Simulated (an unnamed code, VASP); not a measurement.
# Pb in two plane-wave programs, part 2 of 2

One calculation is typed for both programs; each brings its own data sets. How far apart do they land? The cell is taken from a series of runs on this material, whose earlier steps may have relaxed, scaled, displaced or heated it; both programs get it as it stands.

VASP 6.6.1 and the unnamed code.

So far: The structure; VASP: zone-centre phonons, PBEsol.

**3. The unnamed code: zone-centre phonons, PBEsol**

Level of this step: the unnamed code beside VASP: Kohn-Sham DFT, plane waves, PBEsol (unnamed code).

The unnamed code runs on its PAW soft_1 files.

The same cell, functional, mesh and smearing now go to the unnamed code, which takes its cutoff from its data sets.

File input.yaml:

```yaml
crystal:
  lattice:
    - [2.3757363246, 2.3757363246, 0.0]
    - [-2.3757363246, 2.3757363246, 0.0]
    - [0.0, 0.0, 33.6999994]
  atoms:
    - { symbol: Pb, position: [0.0, 0.0, 0.1925254773] }
    - { symbol: Pb, position: [0.5, 0.5, 0.2663204795] }
    - { symbol: Pb, position: [0.0, 0.0, 0.3401154817] }
  periodic: [true, true, false]
kpoints:
  mp_grid: { grid: [12, 12, 1] }
hamiltonian:
  xc: pbesol
  pseudopotentials: { kind: paw, paw: { folder: soft_1 }, xc_functional: pbe }
scf:
  occupations: { method: methfessel_paxton, width: 0.2 }
output:
  eigenvalues: true
phonons:
  method: dfpt
```

Started as:

```
$ dft run input.yaml --threads 4 --pin off --max-ram 16384MiB --backend cpu --events-out ev --progress --plain --runs-dir out
```

Numbers of over 12 decimals in the logs are rounded to 6 here.

Output:

```text
Warning: crystal.symmetry: narrowed to the stabiliser of the run's FFT grids — unitary ops 16 → 8. A phonons.method: dfpt run fills in the rows of the dynamical matrix that it does not solve by its symmetry operations, which is exact only for operations that map its FFT grids onto themselves: filled in by any other, the frequencies could depend on the order in which like atoms are typed, or, by more than the grids' own error, on where the crystal sits among the grids' points. Excluded: 8 operations. The run can therefore solve more perturbations, solve them on more k-points, or both, and cost more. [rest of the remark cut]
Engine: dft, aarch64-unknown-linux-gnu
Pseudopotentials: kind: paw
Pseudopotential: Pb, paw, valence charge 14, recommended cutoff 420 eV (normal), soft_1/Pb.paw
Functional definition: PBEsol
  exchange = pbesol_x
  correlation = pbesol_c
Crystal: 3 atoms, lattice volume = 380.414 Å³
Basis set: ecut = 420 eV, 7457 PW (Γ), exchange–correlation on 48×48×480 points (8 copies of the dense FFT grid, shifted against one another)
Bands: 26, of which v1, the nominal top of the filled ones, is band 21 counted from 1 (20 counted from 0)
Symmetry: 16 space group operations
k-points: 43 of 144 (irreducible under 2 space group operations, time reversal used)
Non-local potential: Pb, projectors of the file, l = 0: 2, l = 1: 2, l = 2: 2, l = 3: 1
PAW form: soft (Blöchl's): semilocal exchange-correlation on the pseudo side does not see the compensation charge
PAW frozen core: Pb, regenerated for the run's functional, and the local potential with it (the file was generated under x = pbe(κ = 0.804, μ = 0.219515), c = pbe(β = 0.066725))
PAW one-centre angular grid: Pb, 590 points (default); XC on 64 Gauss nodes
Initial density: superposition of atomic densities (neutral atoms: chi_scale 0, normalization atom)
Initial wavefunctions: pseudopotential atomic-orbital guess
Functional: x = pbesol(κ = 0.804, μ = 0.123457), c = pbesol(β = 0.046)
iter 1 solved again at ethr=1.64e-3 eV; its pass at ethr=3.10e-3 eV (dr2=6.87e-1 eV) is discarded
SCF iter   1: F=—  HF=-35270.919542 eV  |F-HF|=—  |Δ(HF+E_count)|=         —  Δρ=5.51e-3  dr2=7.31e-1  ethr=1.64e-3  ⟨swp⟩=1.1  Hψ=9339  notcnv=0
preconditioner: auto → LDOS  [metal: Δε(μ)=0.073 eV  Ē_g=15.974 eV  σ=0.200 eV  W_gap=0.30  n_scr=32 (ndim 8)  ℏωp=12.3 eV  f_vac=0.710  D(μ)=2.37/eV (n_scr^D=10)  β→1.0]
SCF iter   2: F=—  HF=-35270.774220 eV  |F-HF|=—  |Δ(HF+E_count)|=   1.45e-1  S|Δr|=    0.00e0  Δρ=3.75e-3  dr2=4.64e-2  ethr=1.64e-3  ⟨swp⟩=4.3  Hψ=2576  notcnv=0  defer=2
SCF iter   3: F=—  HF=-35270.771930 eV  |F-HF|=—  |Δ(HF+E_count)|=   2.29e-3  S|Δr|=    0.00e0  Δρ=1.79e-3  dr2=2.90e-2  ethr=1.10e-4  ⟨swp⟩=3.0  Hψ=3199  notcnv=0  defer=10
SCF iter   4: F=—  HF=-35270.764217 eV  |F-HF|=—  |Δ(HF+E_count)|=   7.71e-3  S|Δr|=    0.00e0  Δρ=3.76e-4  dr2=1.29e-3  ethr=6.91e-5  ⟨swp⟩=2.9  Hψ=2162  notcnv=0  defer=10
SCF iter   5: F=—  HF=-35270.763896 eV  |F-HF|=—  |Δ(HF+E_count)|=   3.20e-4  S|Δr|=    0.00e0  Δρ=1.55e-4  dr2=3.15e-4  ethr=3.07e-6  ⟨swp⟩=3.1  Hψ=2852  notcnv=0  defer=10
SCF iter   6: F=—  HF=-35270.763841 eV  |F-HF|=—  |Δ(HF+E_count)|=   5.49e-5  S|Δr|=    0.00e0  Δρ=3.63e-5  dr2=8.70e-6  ethr=7.49e-7  ⟨swp⟩=3.0  Hψ=2257  notcnv=0  defer=10
SCF iter   7: F=—  HF=-35270.763849 eV  |F-HF|=—  |Δ(HF+E_count)|=   7.94e-6  S|Δr|=    0.00e0  Δρ=1.25e-5  dr2=1.51e-6  ethr=2.07e-8  ⟨swp⟩=3.6  Hψ=2720  notcnv=0  defer=10
SCF iter   8: F=—  HF=-35270.763832 eV  |F-HF|=—  |Δ(HF+E_count)|=   1.73e-5  S|Δr|=    0.00e0  Δρ=4.27e-6  dr2=6.34e-8  ethr=3.60e-9  ⟨swp⟩=3.1  Hψ=2450  notcnv=0  defer=8
SCF iter   9: F=—  HF=-35270.763832 eV  |F-HF|=—  |Δ(HF+E_count)|=   5.30e-9  S|Δr|=    0.00e0  Δρ=1.31e-6  dr2=7.45e-9  ethr=1.51e-10  ⟨swp⟩=2.9  Hψ=2749  notcnv=0  defer=8
SCF iter  10: F=—  HF=-35270.763832 eV  |F-HF|=—  |Δ(HF+E_count)|=   4.08e-9  S|Δr|=    0.00e0  Δρ=3.38e-7  dr2=8.27e-10  ethr=1.77e-11  ⟨swp⟩=2.9  Hψ=2491  notcnv=0  defer=8
SCF iter  11: F=—  HF=-35270.763832 eV  |F-HF|=—  |Δ(HF+E_count)|=   1.12e-9  S|Δr|=    0.00e0  Δρ=5.95e-8  dr2=1.63e-11  ethr=1.97e-12  ⟨swp⟩=3.5  Hψ=2532  notcnv=0  defer=8
SCF iter  12: F=-35270.763832 eV  HF=-35270.763832 eV  |F-HF|=2.18e-11  |Δ(HF+E_count)|=  7.28e-11  S|Δr|=    0.00e0  Δρ=1.08e-8  dr2=4.39e-13  ethr=1.00e-12  ⟨swp⟩=16.0  Hψ=9420  notcnv=0
SCF 1 converged in 12 iterations: F = -35270.763832 eV  dr2 = 4.39e-13
  greatest PAW one-centre occupation: 0.978 electrons in one spin orbital (limit 2), on the Pb atom at site 2 (counted from 0), in its partial waves of l = 2
DFPT response loops at Γ: preconditioner auto → none (partly filled bands, converged f_vac=0.718); β = 0.50; Broyden in place of MSR1
SCF converged after 12 iterations
Stability not checked: this state was not tested for a lower state beside it, because cold or Methfessel-Paxton smearing, or corrected tetrahedra, fill the levels in a way that the test cannot read (fill_not_monotonic; see scf.lower_state_search)
Free energy (F): -35270.763832 eV
Harris-Foulkes:  -35270.763832 eV  (|F-HF|=2.18e-11)
Internal energy: -35270.756096 eV  (E = F + TS)
E sigma→0 (E₀):  -35270.761898 eV
Entropy (-TS):   -0.007736 eV (-2.579 meV/atom)
Fermi energy:    -3.817992 eV
--- Per-component energies (eV) ---
  E_band       = -730.117751
  E_kinetic    = 880.437349
  E_local      = -88076.923232  (includes V_loc(G=0)·N_el)
  E_nonlocal   = 921.932660
  E_hartree    = 43385.153141
  E_xc         = -611.980376
  E_vxc        = -413.583341  (∫ρ·V_xc dr)
  E_paw        = -30729.300938  (= ΣΔE_a)
  E_vpaw       = -812.287438  (= ΣTr[D̂ρ^β])
  E_aug_tail   = -0.000029  (compensation charges beyond the density's cutoff)
  E_ewald      = 38959.738819
  E_core_change = 0.186511  (= ΣΔE_core)
  E_smearing   = -0.007736  (= −TS)
  E_closure    = -0.000000  (closes the sum)
  Σ components = -35270.763832   (vs F -35270.763832, Δ=0.00e0)
--- Band table (eV; the first three rows and the last of 43) ---
  k-point 0: bands = [... 17 lower, -12.0396, -6.5579, -3.6905, -0.9678 (-0.9685°), -0.6609 (-0.6609°), -0.6609 (-0.6609°), -0.1612 (-0.1935°), 0.3760, ... 1 higher]
  k-point 1: bands = [... 17 lower, -11.9749, -6.4541, -3.7411, -1.5302 (-1.5302°), -1.1195 (-1.1197°), -0.5468 (-0.5468°), -0.1147 (-0.1279°), -0.0525, ... 1 higher]
  k-point 2: bands = [... 17 lower, -11.7927, -6.1599, -4.2959, -2.4568, -2.4265, -0.3040 (-0.3064°), -0.2108, -0.2105, ... 1 higher]
  k-point 42: bands = [... 17 lower, -10.0045, -6.6640, -6.6640, -5.0527, -5.0527, -3.0652, -3.0652, -2.7634, ... 1 higher]
  ° read free of the cell's end (the report's vacuum.weakly_bound_levels)
--- Phonons (Γ-DFPT): 6 representative perturbations + reference, on 43 of 144 k-points (Σ response iterations 27) ---
  ASR residual: 1.357e-4 → 0.000e0 eV/Å²; symmetrization residual: 9.189e-5 eV/Å²
  The last average, over the group as it would stand without the narrowing to the FFT grids, took up to 1.328e-5 eV/Å² of the zone centre's force constants
  ASR residual per site (eV/Å²): 5.71e-5 1.36e-4 1.29e-4
  Γ frequencies (cm⁻¹): 0.00 0.00 0.00 24.94 24.94 45.73 45.73 46.85 74.30
  non-analytic LO–TO correction: not included (Born effective charges unavailable; polar crystals: no LO–TO splitting at Γ)
```

Wall time 98 s (4 threads of Arm Neoverse V1, shared host); peak memory 1.7 GiB.

Reading the cycles: dr2 is the Hartree energy of the density residual (eV), the measure of convergence; HF is the Harris–Foulkes estimate of the energy, which meets the free energy F at convergence.

**4. Side by side**

Known differences besides the potentials themselves: the unnamed code cuts the interaction across the vacuum, VASP repeats the sheet with a dipole correction (LDIPOL); the cutoff is 420 eV in the unnamed code and 500 eV in VASP; the unnamed code makes its cores anew for this functional, VASP keeps those of its PBE data sets. Total energies have different zeros and are not compared.

The two programs side by side:

```csv
quantity,unnamed code,VASP,difference
optical mode 1 to 2 (cm⁻¹),24.9,26.2,-1.3
optical mode 3 to 4 (cm⁻¹),45.7,46.3,-0.6
optical mode 5 (cm⁻¹),46.9,46.4,+0.5
optical mode 6 (cm⁻¹),74.3,75.5,-1.62 %
```

Modes are paired by rising frequency, not by their patterns, so a pair may set unlike modes beside each other; they are those without the splitting of longitudinal modes. Where the cell holds vacuum, a pressure given here is an average over it and none of the material.

**5. Summary of results**

* r.m.s. difference of the optical zone-centre modes, each program's sorted by frequency (zone-centre phonons, PBEsol): 0.97 cm⁻¹
* difference in optical mode 6 (zone-centre phonons, PBEsol): -1.6 %

What this shows: The r.m.s. difference of the optical zone-centre modes, each program's sorted by frequency is 0.97 cm⁻¹ (zone-centre phonons, PBEsol). Among the rows given in per cent, the largest difference of the zone-centre phonons, PBEsol pair is in optical mode 6, -1.6 %. What causes the difference of the zone-centre phonons, PBEsol pair stays open here. How closely two codes agree says nothing of how well the functional describes the real material.

**Correction: the dipole correction in a response run**

The run discussed here is from an earlier part, so its input isn't shown above.

The input of VASP's phonon run of Pb at PBEsol combines linear response (IBRION = 8) with the dipole correction (LDIPOL). VASP doesn't warn of that, but in this version the combination can spoil the modes that move atoms along the normal. The modes show it: a free slab can be moved in any direction at no cost, so three of them must be zero, yet only two lie within 10 cm⁻¹ of zero.

The rerun leaves the dipole correction out. Changes to INCAR:

```diff
-LDIPOL = .TRUE.
-IDIPOL = 3
-DIPOL = 0.5 0.5 0.266
-LVHAR = .TRUE.
-KPAR = 2
+KPAR = 8
```

KPAR shares the k points among the ranks. The runs of the test:

| run | LDIPOL |
| --- | --- |
| first run | on |
| rerun | off |
| finite displacements | on |

The modes in cm⁻¹, with imaginary ones negative and each column sorted, so that a row need not be the same vibration throughout:

| no. | first run | rerun | finite displacements | unnamed code, unchanged |
| --- | --- | --- | --- | --- |
| 1 | -12.8 | -0.1 | -0.1 | 0.0 |
| 2 | 0.0 | 0.0 | -0.1 | 0.0 |
| 3 | 0.0 | 0.0 | 0.0 | 0.0 |
| 4 | 26.2 | 26.2 | 25.9 | 24.9 |
| 5 | 26.2 | 26.2 | 25.9 | 24.9 |
| 6 | 46.3 | 46.3 | 46.1 | 45.7 |
| 7 | 46.3 | 46.3 | 46.1 | 45.7 |
| 8 | 46.4 | 46.6 | 46.8 | 46.9 |
| 9 | 75.5 | 74.4 | 74.4 | 74.3 |

Finite displacements (IBRION = 6) are an independent check, and do work with the dipole correction. Row by row, the rerun and that check differ by at most 0.4 cm⁻¹. The first run was on 2 MPI ranks of Intel Xeon Platinum 8375C at 2.90GHz (Ice Lake), shared host. The new runs used another build of VASP 6.6.1, on 8 MPI ranks of AMD EPYC (Zen 3) in a virtual machine, shared host.

Row by row, the first run and the rerun differ most at no. 1 (-12.8 against -0.1 cm⁻¹). Row by row, the rerun and the unnamed code differ by at most 1.3 cm⁻¹. The new values replace the first ones. The other numbers above are still those of the first settings.

[Lines on the potential files, build, host, timing and source positions are cut from VASP's logs without a mark.]

[Logs are printed without paths, hosts, clocks, repeated set-up lines and the standing remarks that a program may print on its own settings, such as how far it seeks lower states.]

[Hosts, paths, dates, database ids (printed as entryN), source tags and the programs' standing remarks are cut or masked in the printed files.]

[VASP runs that did not converge can be left out without a line of their own.]
